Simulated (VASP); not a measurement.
# Si3Ge (P6/mmm) in VASP: a series of runs

Runs on Si3Ge. Level: PBE. Tasks: relaxation of cell and atoms, single point.

All numbers are computed with VASP 6.6.1; they aren't measurements. Logs are shortened: lines on timing, memory, paths and dates and some standing lists are left out, and cuts for length are marked.

## Step 1: The cell of the first run

Symmetry: P6/mmm, No. 191, hexagonal system. The conventional cell has a = 2.693 Å, b = 2.693 Å, c = 10.272 Å, α = 90.00°, β = 90.00°, γ = 120.00°. Within 3.3 Å of Si (site symmetry 6/mmm) lie 8 Si at 2.49 to 2.69 Å. Within 3.3 Å of Si (site symmetry 6mm) lie 7 Si at 2.49 to 2.69 Å and 1 Ge at 2.65 Å. Within 3.5 Å of Ge (site symmetry 6/mmm) lie 2 Si at 2.65 Å and 6 Ge at 2.69 Å.

## Step 2: Relaxation of cell and atoms, PBE

File INCAR:

```
SYSTEM = Si3Ge
ALGO     = Normal         ! electronic algorithm
EDIFF    = 1E-6           ! SCF threshold, eV
EDIFFG   = -0.01          ! ionic threshold
ENCUT    = 600            ! plane-wave cutoff, eV
GGA      = PE             ! functional
IBRION   = 2              ! ionic algorithm
ISIF     = 3              ! what is computed and relaxed
ISMEAR   = 0              ! smearing method
LASPH    = .True.         ! aspherical terms in the spheres
LCHARG   = .False.        ! write CHGCAR
LREAL    = .False.        ! projectors in reciprocal space
LWAVE    = .False.        ! write WAVECAR
NELM     = 100            ! most SCF steps
NSW      = 100            ! ionic steps
PREC     = Accurate       ! precision mode
SIGMA    = 0.1            ! smearing width, eV
```

File KPOINTS:

```
k-points
0
Gamma
  21 21 6
  0 0 0
```

File POSCAR:

```
Si3Ge
1.0
    2.6929235189      0.0000000000      0.0000000000
   -1.3464617595      2.3321401778      0.0000000000
    0.0000000000      0.0000000000     10.2716205743
Si Ge
3 1
Direct
    0.0000000000      0.0000000000      0.5000000000
    0.0000000000      0.0000000000      0.7421815813
    0.0000000000      0.0000000000      0.2578184187
    0.0000000000      0.0000000000      0.0000000000
```

Potentials or basis: VASP PAW PBE potentials, release 64 (Si, Ge_d).

Run with:

```
$ cat potpaw_PBE.64/Si/POTCAR potpaw_PBE.64/Ge_d/POTCAR > POTCAR
$ mpirun -np 1 vasp_std > vasp.out
```

OUTCAR:

```text
SYSTEM = Si3Ge
   EDIFF = 1E-6
   EDIFFG = -0.01
   ENCUT = 600
   GGA = PE
   IBRION = 2
   ISIF = 3
   ISMEAR = 0
   LASPH = .True.
   LREAL = .False.
   NELM = 100
   NSW = 100
   PREC = Accurate

 ion  position               nearest neighbor table
   1  0.000  0.000  0.500-   2 2.49   3 2.49
   2  0.000  0.000  0.742-   1 2.49   4 2.65
   3  0.000  0.000  0.258-   1 2.49   4 2.65
   4  0.000  0.000  0.000-   2 2.65   3 2.65

  LATTYP: Found a hexagonal cell.
 ALAT       =     2.6929235189
 C/A-ratio  =     3.8143008898

  Lattice vectors:

 A1 = (   2.6929235189,   0.0000000000,   0.0000000000)
 A2 = (  -1.3464617595,   2.3321401778,   0.0000000000)
 A3 = (   0.0000000000,   0.0000000000,  10.2716205743)

Analysis of symmetry for initial positions (statically):
=====================================================================
 Subroutine PRICEL returns:
 Original cell was already a primitive cell.

 Routine SETGRP: Setting up the symmetry group for a
 hexagonal supercell.

 Subroutine GETGRP returns: Found 24 space group operations
 (whereof 24 operations were pure point group operations)
 out of a pool of 24 trial point group operations.

The static configuration has the point symmetry D_6h.

Analysis of symmetry for dynamics (positions and initial velocities):
=====================================================================
 Subroutine PRICEL returns:
 Original cell was already a primitive cell.

 Routine SETGRP: Setting up the symmetry group for a
 hexagonal supercell.

 Subroutine GETGRP returns: Found 24 space group operations
 (whereof 24 operations were pure point group operations)
 out of a pool of 24 trial point group operations.

The dynamic configuration has the point symmetry D_6h.

 Subroutine INISYM returns: Found 24 space group operations
 (whereof 24 operations are pure point group operations),
 and found     1 'primitive' translations

----------------------------------------------------------------------------------------

                                     Primitive cell

  volume of cell :      64.5086
[... 110 lines left out ...]
   IALGO  =     38    algorithm
   IMIX   =      4    mixing-type and parameters
     AMIX     =   0.40;   BMIX     =  1.00
     AMIX_MAG =   1.60;   BMIX_MAG =  1.00
  volume/ion in A,a.u.               =      16.13       108.83
  Fermi-wavevector in a.u.,A,eV,Ry     =   1.209280  2.285207 19.896578  1.462357
  Thomas-Fermi vector in A             =   2.344862
   LORBIT       =      0    0 simple, 1 ext, 2 COOP (PROOUT), +10 PAW based schemes
   GGA     = PE    functional components
   LHFCALC =     F    Hartree Fock is set to
   AEXX    =    0.0000 exact exchange contribution
   IVDW    =     0    specifies the selected vdW correction
   LEPSILON=     F    determine dielectric tensor
   LRPA    =     F    only Hartree local field effects (RPA)
 conjugate gradient relaxation of ions
 non-spin polarized calculation
 Gauss-broadening in eV      SIGMA  =   0.10
  energy-cutoff  :      600.00
  volume of cell :       64.51
 maximum number of plane-waves:      2214
 NGX is ok and might be reduce to    24
   NGX = 11   NGY = 11   NGZ = 41

--------------------------------------- Ionic step        1  -------------------------------------------

 number of electron      26.0000011 magnetization

 Free energy of the ion-electron system (eV)
  ---------------------------------------------------
  ext. energy  EPLUGINS =         0.00000000
  ---------------------------------------------------
  free energy    TOTEN  =       -19.43861594 eV

  energy without entropy =      -19.43017870  energy(sigma->0) =      -19.43439732

------------------------ aborting loop because EDIFF is reached ----------------------------------------

  FORCE on cell =-STRESS in cart. coord.  units (eV):
  Direction    XX          YY          ZZ          XY          YZ          ZX
  --------------------------------------------------------------------------------------
  -------------------------------------------------------------------------------------
  Total        0.4218646      0.4218646     -2.0559945     -0.0000000      0.0000000     -0.0000000
  in kB       10.4777019     10.4777019    -51.0640066     -0.0000000      0.0000000     -0.0000000
  external PRESSURE =     -10.0362009 kB  Pullay stress =       0.0000000 kB
[... 95 lines left out ...]
  FREE ENERGIE OF THE ION-ELECTRON SYSTEM (eV)
  ---------------------------------------------------
  free  energy   TOTEN  =       -19.4560985718 eV

  energy  without entropy=      -19.4505182638  energy(sigma->0) =      -19.45330842

[... ionic steps 4 to 10 ...]

--------------------------------------- Ionic step       11  -------------------------------------------

 number of electron      26.0000008 magnetization

------------------------ aborting loop because EDIFF is reached ----------------------------------------
[... 71 lines left out ...]
--------------------------------------- Ionic step       13  -------------------------------------------

 number of electron      26.0000008 magnetization

 Free energy of the ion-electron system (eV)
  ---------------------------------------------------
  ext. energy  EPLUGINS =         0.00000000
  ---------------------------------------------------
  free energy    TOTEN  =       -19.45988121 eV

  energy without entropy =      -19.45431580  energy(sigma->0) =      -19.45709851

 E-fermi :   8.4904     XC(G=0): -11.0272

 val. band max:        8.4869480385   @ k =   0.3333   0.1905   0.1667
 cond. band min:       8.4955525371   @ k =   0.2381   0.1429   0.0000
 fundamental gap:      0.0086044987
 Fermi energy:         8.4903913554

 k-point     1 :       0.0000    0.0000    0.0000
  band No.  band energies     occupation
      1     -16.2887      2.00000
      2     -16.2887      2.00000
      3     -16.2702      2.00000
      4     -16.1134      2.00000
      5     -16.1134      2.00000
      6      -5.2222      2.00000
[... 457 lines left out ...]
      4     -16.1668      2.00000
      5     -16.1283      2.00000
      6      -3.5405      2.00000
[... 9 lines left out ...]
     16      12.4486      0.00000
     17      13.7671      0.00000

 [... further k-points ...]

------------------------ aborting loop because EDIFF is reached ----------------------------------------

  FORCE on cell =-STRESS in cart. coord.  units (eV):
  Direction    XX          YY          ZZ          XY          YZ          ZX
  --------------------------------------------------------------------------------------
  -------------------------------------------------------------------------------------
  Total        0.0394754      0.0394754      0.0287046     -0.0000000     -0.0000000     -0.0000000
  in kB        0.9806428      0.9806428      0.7130742     -0.0000000     -0.0000000     -0.0000000
  external PRESSURE =       0.8914533 kB  Pullay stress =       0.0000000 kB
[... 19 lines left out ...]
  FREE ENERGIE OF THE ION-ELECTRON SYSTEM (eV)
  ---------------------------------------------------
  free  energy   TOTEN  =       -19.4598812070 eV

  energy  without entropy=      -19.4543158045  energy(sigma->0) =      -19.45709851

 reached required accuracy - stopping structural energy minimisation
```

Run time: 13 min. Hardware: 1 thread of AMD EPYC 9R45 (Zen 5), shared host; peak memory 0.38 GiB.

What came out:

```
Free energy                            : -19.4599 eV
Relaxed volume                         : 16.12 Å³/atom
Relaxed cell                           : a = 2.714 Å, b = 2.714 Å, c = 10.108 Å, α = 90.00°, β = 90.00°, γ = 120.00°
Space group after relaxing (to 0.05 Å) : P6/mmm (No. 191)
Energy gained by relaxing              : 5.3 meV/atom
Ionic steps                            : 13
Pressure after relaxing                : 0.1 GPa
Largest force after relaxing           : 0.003 eV/Å
```

Forces on the atoms (eV/Å):
```
Si   0.000  0.000  0.000
Si   0.000  0.000  0.003
Si   0.000  0.000 -0.003
Ge   0.000  0.000  0.000
```

The path:
```
step  energy change (eV)  largest force (eV/Å)  pressure (GPa)  volume (Å³)
   1              0.0000                0.0291           -1.00        64.51
   2             -0.0126                0.1598            1.60        63.55
   3             -0.0175                0.1019            1.03        63.89
   4             -0.0175                0.1055            1.05        63.87
   5             -0.0200                0.0764           -0.03        64.65
   6             -0.0203                0.0831            0.09        64.46
   7             -0.0203                0.0841            0.31        64.44
   8             -0.0203                0.0836            0.12        64.45
   9             -0.0210                0.0332           -0.09        64.62
  10             -0.0210                0.0336           -0.11        64.62
  11             -0.0212                0.0194            0.02        64.56
  12             -0.0212                0.0140            0.05        64.54
  13             -0.0213                0.0032            0.09        64.50
```

Final structure:
```
CELL_PARAMETERS angstrom
2.71430 0.00000 0.00000
-1.35715 2.35065 0.00000
0.00000 0.00000 10.10837
ATOMIC_POSITIONS crystal
Si 0.00000 0.00000 0.50000
Si 0.00000 0.00000 0.74350
Si 0.00000 0.00000 0.25650
Ge 0.00000 0.00000 0.00000
```

Levels at points of the mesh, in eV from the Fermi level:
```tsv
k point	band 9	band 10	band 11	band 12	band 13	band 14	band 15	band 16	band 17
(0.00, 0.00, 0.00)	-8.93	-6.68	-0.91	-0.76	7.71	8.16	9.22	9.22	10.30
(0.00, 0.00, 0.50)	-10.21	-4.55	-4.38	3.07	3.74	9.35	9.35	9.78	9.78
```

Caveat: the bands computed are all filled at some k points, so no gap is given.

## Step 3: Single point, PBE

File INCAR:

```
  PREC = Accurate
  ENCUT = 520
  EDIFF = 1E-6
  ISMEAR = 0
  SIGMA = 0.1
  LREAL = F
  LASPH = T
  NELM = 100
  ALGO = Normal
  ISIF = 2
  LWAVE = F
  LCHARG = F
  GGA = PE
  NBANDS = 21
```

File KPOINTS:

```
regular mesh
0
Gamma
  9 9 2
```

POSCAR is that of step 2.

Potentials or basis: VASP PAW PBE potentials, release 64 (Si, Ge_d).

Run with:

```
$ cat potpaw_PBE.64/Si/POTCAR potpaw_PBE.64/Ge_d/POTCAR > POTCAR
$ mpirun -np 1 vasp_std > vasp.out
```

It took 16 s on 1 thread of AMD EPYC 9R45 (Zen 5), shared host; peak memory 0.16 GiB.

Results (log left out):

| Quantity | Value |
| --- | --- |
| Free energy | -19.3123 eV |
| Pressure | 0.0 GPa |
| Largest force | 0.007 eV/Å |
| Band gap on the k mesh | zero (band 13 reaches 15.51 eV, above the bottom of band 14 at 5.62 eV) |

Forces in eV/Å, atoms in the order of the input:
```
Si   0.000  0.000  0.000
Si   0.000  0.000  0.007
Si   0.000  0.000 -0.007
Ge   0.000  0.000  0.000
```

Stress tensor (GPa, compression positive):
```
 0.04  0.00  0.00
 0.00  0.04  0.00
 0.00  0.00 -0.16
```

Levels at points of the mesh, in eV from the Fermi level:
```csv
k point,band 11,band 12,band 13,band 14,band 15,band 16
"(0.00, 0.00, 0.00)",-1.22,-1.06,7.05,7.91,9.64,9.64
"(0.00, 0.00, 0.50)",-4.53,2.63,3.34,9.75,9.75,10.23
```

Checking the settings:

There is a warning in the output of one of the VASP runs behind these results (Si3Ge, PBE, 21×21×6 mesh):

```
Your highest band is occupied at some k-points! Unless you are
performing a calculation for an insulator or semiconductor, without
unoccupied bands, you have included TOO FEW BANDS!! Please increase
the parameter NBANDS in file INCAR to ensure that the highest band
is unoccupied at all k-points. It is always recommended to include
a few unoccupied bands to accelerate the convergence of
molecular-dynamics runs (even for insulators or semiconductors),
since the presence of unoccupied bands improves wavefunction
prediction and helps to suppress 'band-crossings'.
```

With 17 bands the highest one wasn't always empty. A run without an empty band can't tell whether further states should be occupied, and if they should, its results are off.

The run was repeated with this line in the INCAR, all else as before:

```
NBANDS = 24
```

The warning no longer appears.

|  | first run | second run |
| --- | --- | --- |
| energy per atom, σ → 0 (eV) | -4.8643 | -4.8643 |
| relaxed volume per atom (Å³) | 16.12 | 16.10 |
| relaxed length of the first cell vector (Å) | 2.714 | 2.713 |
| relaxed length of the third cell vector (Å) | 10.108 | 10.100 |

Here the values hardly move, which could only be known by checking.

Both runs used VASP 6.6.1, the later one in a build with local bug fixes. The second took 16 min on one core of an Intel Xeon Platinum 8375C, on a shared host.
